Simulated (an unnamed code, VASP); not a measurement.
# B5C in VASP and in the unnamed code

INCAR

```
SYSTEM = B5C
  ALGO = Normal
  EDIFF = 1E-7
  EDIFFG = -0.01
  ENCUT = 600
  GGA = PE
  IBRION = 2
  ISIF = 3
  ISMEAR = 0
  LASPH = .TRUE.
  LCHARG = .FALSE.
  LREAL = .FALSE.
  LWAVE = .FALSE.
  NELM = 60
  NSW = 100
  PREC = Accurate
  SIGMA = 0.1
```

The input KPOINTS:

```
k-points
0
G
  12 12 14
  0 0 0
```

POSCAR

```
B5C
1.0
    4.1015698024      0.0000000000      0.0000000000
   -2.0507849012      3.5520636443      0.0000000000
    0.0000000000      0.0000000000      2.8588851258
B C
5 1
Direct
    0.3333333333      0.6666666667      0.0000000000
    0.6666666667      0.3333333333      0.0000000000
    0.5000000000      0.0000000000      0.5000000000
    0.5000000000      0.5000000000      0.5000000000
    0.0000000000      0.5000000000      0.5000000000
    0.0000000000      0.0000000000      0.0000000000
```

Input for the unnamed code:

```yaml
crystal:
  lattice:
    - [4.1015698024, 0.0, 0.0]
    - [-2.0507849012, 3.5520636443, 0.0]
    - [0.0, 0.0, 2.8588851258]
  atoms:
    - { symbol: B, position: [0.3333333333, 0.6666666667, 0.0] }
    - { symbol: B, position: [0.6666666667, 0.3333333333, 0.0] }
    - { symbol: B, position: [0.5, 0.0, 0.5] }
    - { symbol: B, position: [0.5, 0.5, 0.5] }
    - { symbol: B, position: [0.0, 0.5, 0.5] }
    - { symbol: C, position: [0.0, 0.0, 0.0] }
basis:
  ecutwfc: 420
kpoints:
  mp_grid: { grid: [12, 12, 14] }
hamiltonian:
  xc: pbe
scf:
  occupations: { method: gaussian, width: 0.1 }
output:
  forces: true
  stress: true
  eigenvalues: true
relax:
  adjacent_minimum: "off"
  f_tol: 0.01
  max_steps: 80
  cell: { stress_tol: 0.05 }
```

Change from the starting cell: species swapped into the SmFe5 type (P6/mmm, No. 191).

Alike in both runs: task relaxation of cell and atoms; functional PBE; k mesh 12 × 12 × 14; occupations gaussian, width 0.1 eV; no spin polarisation.

|  | VASP | unnamed code |
| --- | --- | --- |
| version | VASP 6.6.1 | unnamed code |
| potentials or method | VASP PAW PBE potentials, release 64 (B, C), cutoff 600 eV | scalar-relativistic, plane waves, PAW |
| valence electrons in the cell | 19 | 19 |

VASP gave:

- gap on the k mesh at the Fermi level, each at its own relaxed structure (eV): none
- relaxed volume (Å³/atom): 6.91
- relaxed length of the cell vector where the two differ most in proportion (Å): 4.087

**Question.** Estimate the unnamed code's values.

**Answer.** gap on the k mesh at the Fermi level, each at its own relaxed structure (eV): none; relaxed volume (Å³/atom): 6.93; relaxed length of the cell vector where the two differ most in proportion (Å): 4.091.

A gap of «none» marks a metal or a gap that the smearing closes.

Noted on VASP's run: too few bands were computed for a metal, which may touch its energy and stress.

Time and hardware:

- unnamed code: 46 s of wall time on 1 thread of an Intel Xeon at 2.5 GHz (Skylake/Cascade Lake), started by `dft run input.yaml --threads 1 --pin off --max-ram 2560MiB --backend cpu --events-out ev --progress --plain --runs-dir out`.

Each time is that of a single run on a host shared with other jobs, which can slow it. The unnamed code's time covers its whole relaxation, of 4 steps. The unnamed code was a development build.

Checking the settings:

The output of the VASP run above holds a warning:

```
Your highest band is occupied at some k-points! Unless you are
performing a calculation for an insulator or semiconductor, without
unoccupied bands, you have included TOO FEW BANDS!! Please increase
the parameter NBANDS in file INCAR to ensure that the highest band
is unoccupied at all k-points. It is always recommended to include
a few unoccupied bands to accelerate the convergence of
molecular-dynamics runs (even for insulators or semiconductors),
since the presence of unoccupied bands improves wavefunction
prediction and helps to suppress 'band-crossings'.
```

With 13 bands the highest one wasn't always empty. A run without an empty band can't tell whether further states should be occupied, and if they should, its results are off.

The run was repeated with this line in the INCAR, all else as before:

```
NBANDS = 19
```

The warning no longer appears.

|  | first run | second run |
| --- | --- | --- |
| relaxed volume per atom (Å³) | 6.91 | 6.92 |
| relaxed length of the first cell vector (Å) | 4.087 | 4.089 |

Here the values hardly move, which could only be known by checking.

Both runs used VASP 6.6.1, the later one in a build with local bug fixes.
